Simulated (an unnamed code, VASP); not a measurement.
# Cross-check of Pt between VASP and the unnamed code, part 3 of 3

Wanted: the spread between two codes on one cell, functional and k mesh. The cell is taken from a series of runs on this material, whose earlier steps may have relaxed, scaled, displaced or heated it; both programs get it as it stands.

VASP 6.6.1 and the unnamed code.

So far: Set-up; VASP: zone-centre phonons, PBEsol.

### Step 3. The unnamed code: zone-centre phonons, PBEsol

Level of this step: the unnamed code beside VASP: Kohn-Sham DFT, plane waves, PBEsol (unnamed code).

The unnamed code runs on its PAW soft_1 files.

The same cell, functional, mesh and smearing now go to the unnamed code, which takes its cutoff from its data sets.

input.yaml reads:

```yaml
crystal:
  lattice:
    - [0.0, -3.7619273613, 0.0]
    - [-3.7619273613, 0.0, 0.0]
    - [0.0, 0.0, -31.63998352]
  atoms:
    - { symbol: Pt, position: [0.0, 0.0, 0.796394926] }
    - { symbol: Pt, position: [0.5, 0.5, 0.7964344617] }
    - { symbol: Pt, position: [0.0, 0.5, 0.7326168013] }
    - { symbol: Pt, position: [0.5, 0.0, 0.7326168013] }
    - { symbol: Pt, position: [0.0, 0.0, 0.6688386766] }
    - { symbol: Pt, position: [0.5, 0.5, 0.6687991409] }
  periodic: [true, true, false]
kpoints:
  mp_grid: { grid: [10, 10, 1] }
hamiltonian:
  xc: pbesol
  pseudopotentials: { kind: paw, paw: { folder: soft_1 }, xc_functional: pbe }
scf:
  occupations: { method: methfessel_paxton, width: 0.2 }
output:
  eigenvalues: true
phonons:
  method: dfpt
```

Run with:

```console
$ dft run input.yaml --threads 4 --pin off --max-ram 16384MiB --backend cpu --events-out ev --progress --plain --runs-dir out
```

Numbers of over 12 decimals in the logs are rounded to 6 here.

The program printed:

```text
Warning: crystal.symmetry: narrowed to the stabiliser of the run's FFT grids — unitary ops 16 → 8. A phonons.method: dfpt run fills in the rows of the dynamical matrix that it does not solve by its symmetry operations, which is exact only for operations that map its FFT grids onto themselves: filled in by any other, the frequencies could depend on the order in which like atoms are typed, or, by more than the grids' own error, on where the crystal sits among the grids' points. Excluded: 8 operations. The run can therefore solve more perturbations, solve them on more k-points, or both, and cost more. [rest of the remark cut]
Engine: dft, aarch64-unknown-linux-gnu
Pseudopotentials: kind: paw
Pseudopotential: Pt, paw, valence charge 18, recommended cutoff 420 eV (normal), soft_1/Pt.paw
Functional definition: PBEsol
  exchange = pbesol_x
  correlation = pbesol_c
Crystal: 6 atoms, lattice volume = 447.772 Å³
Basis set: ecut = 420 eV, 8729 PW (Γ), exchange–correlation on 54×54×432 points (8 copies of the dense FFT grid, shifted against one another)
Bands: 65, of which v1, the nominal top of the filled ones, is band 54 counted from 1 (53 counted from 0)
Symmetry: 16 space group operations
k-points: 36 of 100 (irreducible under 4 space group operations)
Non-local potential: Pt, projectors of the file, l = 0: 3, l = 1: 2, l = 2: 2, l = 3: 1
PAW form: soft (Blöchl's): semilocal exchange-correlation on the pseudo side does not see the compensation charge
PAW frozen core: Pt, regenerated for the run's functional, and the local potential with it (the file was generated under x = pbe(κ = 0.804, μ = 0.219515), c = pbe(β = 0.066725))
PAW one-centre angular grid: Pt, 590 points (default); XC on 64 Gauss nodes
Initial density: superposition of atomic densities (neutral atoms: chi_scale 0, normalization atom)
Initial wavefunctions: pseudopotential atomic-orbital guess
Functional: x = pbesol(κ = 0.804, μ = 0.123457), c = pbesol(β = 0.046)
SCF iter   1: F=—  HF=-74310.766217 eV  |F-HF|=—  |Δ(HF+E_count)|=         —  Δρ=4.40e-2  dr2=9.45e0  ethr=3.10e-3  ⟨swp⟩=17.1  Hψ=17769  notcnv=0  defer=6
preconditioner: auto → LDOS  [metal: Δε(μ)=0.009 eV  Ē_g=7.158 eV  σ=0.200 eV  W_gap=0.04  n_scr=72 (ndim 8)  ℏωp=13.6 eV  f_vac=0.748  D(μ)=8.78/eV (n_scr^D=54)  β→1.0]
SCF iter   2: F=—  HF=-74310.903169 eV  |F-HF|=—  |Δ(HF+E_count)|=   1.37e-1  S|Δr|=    0.00e0  Δρ=4.10e-2  dr2=7.66e0  ethr=3.10e-3  ⟨swp⟩=4.1  Hψ=6926  notcnv=0  defer=101
SCF iter   3: F=—  HF=-74308.330709 eV  |F-HF|=—  |Δ(HF+E_count)|=    2.57e0  S|Δr|=    0.00e0  Δρ=4.99e-3  dr2=1.78e-1  ethr=3.10e-3  ⟨swp⟩=3.1  Hψ=5985  notcnv=0  defer=127
SCF iter   4: F=—  HF=-74308.335944 eV  |F-HF|=—  |Δ(HF+E_count)|=   5.23e-3  S|Δr|=    0.00e0  Δρ=2.21e-3  dr2=1.12e-1  ethr=1.65e-4  ⟨swp⟩=3.1  Hψ=5666  notcnv=0  defer=123
SCF iter   5: F=—  HF=-74308.327910 eV  |F-HF|=—  |Δ(HF+E_count)|=   8.03e-3  S|Δr|=    0.00e0  Δρ=1.51e-3  dr2=1.98e-2  ethr=1.04e-4  ⟨swp⟩=2.8  Hψ=3506  notcnv=0  defer=123
SCF iter   6: F=—  HF=-74308.327688 eV  |F-HF|=—  |Δ(HF+E_count)|=   2.22e-4  S|Δr|=    0.00e0  Δρ=4.91e-4  dr2=9.43e-4  ethr=1.83e-5  ⟨swp⟩=2.9  Hψ=3832  notcnv=0  defer=123
SCF iter   7: F=—  HF=-74308.327737 eV  |F-HF|=—  |Δ(HF+E_count)|=   4.85e-5  S|Δr|=    0.00e0  Δρ=2.09e-4  dr2=8.03e-5  ethr=8.73e-7  ⟨swp⟩=3.4  Hψ=5293  notcnv=0  defer=123
SCF iter   8: F=—  HF=-74308.327769 eV  |F-HF|=—  |Δ(HF+E_count)|=   3.29e-5  S|Δr|=    0.00e0  Δρ=1.17e-4  dr2=5.08e-5  ethr=7.43e-8  ⟨swp⟩=3.6  Hψ=5506  notcnv=0  defer=123
SCF iter   9: F=—  HF=-74308.327760 eV  |F-HF|=—  |Δ(HF+E_count)|=   9.34e-6  S|Δr|=    0.00e0  Δρ=4.76e-5  dr2=6.06e-6  ethr=4.71e-8  ⟨swp⟩=2.5  Hψ=4036  notcnv=0  defer=123
SCF iter  10: F=—  HF=-74308.327294 eV  |F-HF|=—  |Δ(HF+E_count)|=   4.66e-4  S|Δr|=    0.00e0  Δρ=4.82e-6  dr2=2.39e-7  ethr=5.61e-9  ⟨swp⟩=2.9  Hψ=5020  notcnv=0  defer=118
SCF iter  11: F=—  HF=-74308.327294 eV  |F-HF|=—  |Δ(HF+E_count)|=   1.20e-8  S|Δr|=    0.00e0  Δρ=8.59e-7  dr2=2.68e-9  ethr=2.21e-10  ⟨swp⟩=4.0  Hψ=5692  notcnv=0  defer=118
SCF iter  12: F=—  HF=-74308.327294 eV  |F-HF|=—  |Δ(HF+E_count)|=   7.33e-9  S|Δr|=    0.00e0  Δρ=3.26e-7  dr2=5.66e-10  ethr=2.48e-12  ⟨swp⟩=4.4  Hψ=6297  notcnv=0  defer=118
SCF iter  13: F=—  HF=-74308.327294 eV  |F-HF|=—  |Δ(HF+E_count)|=   1.51e-9  S|Δr|=    0.00e0  Δρ=1.07e-7  dr2=4.79e-11  ethr=1.00e-12  ⟨swp⟩=3.3  Hψ=4528  notcnv=0  defer=118
SCF iter  14: F=—  HF=-74308.327294 eV  |F-HF|=—  |Δ(HF+E_count)|=  8.73e-10  S|Δr|=    0.00e0  Δρ=3.60e-8  dr2=1.22e-11  ethr=1.00e-12  ⟨swp⟩=29.4  Hψ=21225  notcnv=0
SCF iter  15: F=-74308.327294 eV  HF=-74308.327294 eV  |F-HF|=1.46e-10  |Δ(HF+E_count)|=  1.46e-10  S|Δr|=    0.00e0  Δρ=1.52e-8  dr2=1.51e-12  ethr=1.00e-12  ⟨swp⟩=9.9  Hψ=13478  notcnv=0
the search or the solves at the SCF's close seem to have found levels that the self-consistency loop had missed (the run counts 1). By its estimate they hold under 1e-12 electrons; where the run keeps them, the occupations were computed again with them
SCF 1 converged in 15 iterations: F = -74308.327294 eV  dr2 = 1.51e-12
  greatest PAW one-centre occupation: 1.000 electrons in one spin orbital (limit 2), on the Pt atom at site 3 (counted from 0), in its partial waves of l = 0
DFPT response loops at Γ: preconditioner auto → none (partly filled bands, converged f_vac=0.748); β = 0.50; Broyden in place of MSR1
SCF converged after 15 iterations
Stability not checked: this state was not tested for a lower state beside it, because cold or Methfessel-Paxton smearing, or corrected tetrahedra, fill the levels in a way that the test cannot read (fill_not_monotonic; see scf.lower_state_search)
Free energy (F): -74308.327294 eV
Harris-Foulkes:  -74308.327294 eV  (|F-HF|=1.46e-10)
Internal energy: -74308.324272 eV  (E = F + TS)
E sigma→0 (E₀):  -74308.326539 eV
Entropy (-TS):   -0.003022 eV (-0.504 meV/atom)
Fermi energy:    -5.905077 eV
--- Per-component energies (eV) ---
  E_band       = -3902.565082
  E_kinetic    = 3582.264505
  E_local      = -452741.905649  (includes V_loc(G=0)·N_el)
  E_nonlocal   = 1245.167705
  E_hartree    = 223777.957275
  E_xc         = -1382.542198
  E_vxc        = -1620.533154  (∫ρ·V_xc dr)
  E_paw        = -56076.976308  (= ΣΔE_a)
  E_vpaw       = -1923.479613  (= ΣTr[D̂ρ^β])
  E_aug_tail   = 0.006654  (compensation charges beyond the density's cutoff)
  E_ewald      = 207285.981557
  E_core_change = 1.722187  (= ΣΔE_core)
  E_smearing   = -0.003022  (= −TS)
  E_closure    = -0.000000  (closes the sum)
  Σ components = -74308.327294   (vs F -74308.327294, Δ=0.00e0)
--- Band table (eV; the first three rows and the last of 36) ---
  k-point 0: bands = [... 50 lower, -5.8373, -5.6145, -5.6145, -5.5309, -4.8015, -4.4825, -4.3103, -4.3093, ... 7 higher]
  k-point 1: bands = [... 50 lower, -5.9739, -5.8358, -5.6388, -5.6184, -5.2447, -4.7564, -4.6274, -3.7844, ... 7 higher]
  k-point 2: bands = [... 50 lower, -6.2620, -6.0869, -6.0146, -5.7076, -5.5152, -5.3250, -5.0507, -4.1125, ... 7 higher]
  k-point 35: bands = [... 50 lower, -6.1916, -6.1880, -5.8738, -5.8738, -5.2503, -5.2503, -3.7954, -3.7909, ... 7 higher]
  ° read free of the cell's end (the report's vacuum.weakly_bound_levels)
--- Phonons (Γ-DFPT): 11 representative perturbations + reference, on 36 of 100 k-points (Σ response iterations 67) ---
  ASR residual: 3.879e-4 → 0.000e0 eV/Å²; symmetrization residual: 6.391e-5 eV/Å²
  The last average, over the group as it would stand without the narrowing to the FFT grids, took up to 6.198e-5 eV/Å² of the zone centre's force constants
  ASR residual per site (eV/Å²): 5.63e-5 5.22e-5 3.88e-4 3.88e-4 4.00e-5 4.13e-5
  Γ frequencies (cm⁻¹): 0.00 0.00 0.00 16.87 50.67 50.67 87.94 107.04 110.22 110.22 123.42 149.03 149.03 154.85 154.85 174.24 201.98 201.98
  non-analytic LO–TO correction: not included (Born effective charges unavailable; polar crystals: no LO–TO splitting at Γ)
```

It took 8.9 min on 4 threads of Arm Neoverse V2, shared host; peak memory 3 GiB.

### Step 4. Comparison

Known differences besides the potentials themselves: the unnamed code cuts the interaction across the vacuum, VASP repeats the sheet with a dipole correction (LDIPOL); the data sets hold 108 valence electrons in the unnamed code (on its PAW soft_1 files) and 60 in VASP; the cutoff is 420 eV in the unnamed code and 500 eV in VASP; the unnamed code makes its cores anew for this functional, VASP keeps those of its PBE data sets. Total energies have different zeros and are not compared.

Compared:

| quantity | unnamed code | VASP | difference |
| --- | --- | --- | --- |
| optical mode 1 (cm⁻¹) | 16.9 | 30.4 | -13.5 |
| optical mode 2 to 3 (cm⁻¹) | 50.7 | 50.5 | +0.29 % |
| optical mode 4 (cm⁻¹) | 87.9 | 87.9 | -0.01 % |
| optical mode 5 (cm⁻¹) | 107.0 | 107.4 | -0.36 % |
| optical mode 6 to 7 (cm⁻¹) | 110.2 | 109.9 | +0.30 % |
| optical mode 8 (cm⁻¹) | 123.4 | 122.8 | +0.49 % |
| optical mode 9 to 10 (cm⁻¹) | 149.0 | 150.3 | -0.88 % |
| optical mode 11 to 12 (cm⁻¹) | 154.8 | 154.4 | +0.32 % |
| optical mode 13 (cm⁻¹) | 174.2 | 174.1 | +0.06 % |
| optical mode 14 to 15 (cm⁻¹) | 202.0 | 201.5 | +0.22 % |

Modes are paired by rising frequency, not by their patterns, so a pair may set unlike modes beside each other; they are those without the splitting of longitudinal modes. Where the cell holds vacuum, a pressure given here is an average over it and none of the material.

### Step 5. What came out

```
r.m.s. difference of the optical zone-centre modes, each program's sorted by frequency (zone-centre phonons, PBEsol) : 3.5 cm⁻¹
difference in optical mode 9 to 10 (zone-centre phonons, PBEsol)                                                     : -0.9 %
```

What this shows: The r.m.s. difference of the optical zone-centre modes, each program's sorted by frequency is 3.5 cm⁻¹ (zone-centre phonons, PBEsol). The data sets hold unlike numbers of valence electrons (108 in the unnamed code and 60 in VASP), so part of the differences may come from the potentials. Among the rows given in per cent, the largest difference of the zone-centre phonons, PBEsol pair is in optical mode 9 to 10, -0.9 %. What causes the difference of the zone-centre phonons, PBEsol pair stays open here. Such differences can come from data sets, numerical settings and the points named under the comparisons, not from the functional's error against experiment.

### Rerun: the dipole correction in a response run

The run discussed here is shown in an earlier part, not in this one.

The input of VASP's phonon run of Pt at PBEsol combines linear response (IBRION = 8) with the dipole correction (LDIPOL). VASP doesn't warn of that, but in this version the combination can spoil the modes that move atoms along the normal.

The rerun leaves the dipole correction out. Changes to INCAR:

```diff
-LDIPOL = .TRUE.
-IDIPOL = 3
-DIPOL = 0.5 0.5 0.733
-LVHAR = .TRUE.
```

VASP rounds the bands to 40 for these ranks. The runs of the test:

| run | LDIPOL |
| --- | --- |
| first run | on |
| rerun | off |
| finite displacements | on |

The modes in cm⁻¹, with imaginary ones negative and each column sorted, so that a row need not be the same vibration throughout:

| no. | first run | rerun | finite displacements | unnamed code, unchanged |
| --- | --- | --- | --- | --- |
| 1 | -8.0 | 0.0 | 0.0 | 0.0 |
| 2 | 0.0 | 0.0 | 0.0 | 0.0 |
| 3 | 0.0 | 0.0 | 0.0 | 0.0 |
| 4 | 30.4 | 30.3 | 19.2 | 16.9 |
| 5 | 50.5 | 50.5 | 50.6 | 50.7 |
| 6 | 50.5 | 50.5 | 50.6 | 50.7 |
| 7 | 87.9 | 87.9 | 88.1 | 87.9 |
| 8 | 107.4 | 106.9 | 106.9 | 107.0 |
| 9 | 109.9 | 109.9 | 110.0 | 110.2 |
| 10 | 109.9 | 109.9 | 110.0 | 110.2 |
| 11 | 122.8 | 122.8 | 123.0 | 123.4 |
| 12 | 150.3 | 150.3 | 148.5 | 149.0 |
| 13 | 150.3 | 150.3 | 148.5 | 149.0 |
| 14 | 154.4 | 154.3 | 154.4 | 154.8 |
| 15 | 154.4 | 154.3 | 154.4 | 154.8 |
| 16 | 174.1 | 174.0 | 174.0 | 174.2 |
| 17 | 201.5 | 201.5 | 201.4 | 202.0 |
| 18 | 201.5 | 201.5 | 201.4 | 202.0 |

Finite displacements (IBRION = 6) are an independent check, and do work with the dipole correction. Row by row, the rerun and that check differ most at no. 4 (30.3 against 19.2 cm⁻¹). Where the two methods differ, the frequency stays in doubt. The first run was on 2 MPI ranks of AMD EPYC 7R13 (Zen 3), shared host. The new runs used another build of VASP 6.6.1, on 16 MPI ranks of AMD EPYC (Zen 3) in a virtual machine, shared host.

Row by row, the first run and the rerun differ most at no. 1 (-8.0 against 0.0 cm⁻¹). Row by row, the rerun and the unnamed code differ most at no. 4 (30.3 against 16.9 cm⁻¹). The new values replace the first ones. The other numbers above are still those of the first settings.

[Lines on the potential files, build, host, timing and source positions are cut from VASP's logs without a mark.]

[Logs are printed without paths, hosts, clocks, repeated set-up lines and the standing remarks that a program may print on its own settings, such as how far it seeks lower states.]

[Hosts, paths, dates, database ids (printed as entryN), source tags and the programs' standing remarks are cut or masked in the printed files.]

[VASP runs that did not converge can be left out without a line of their own.]
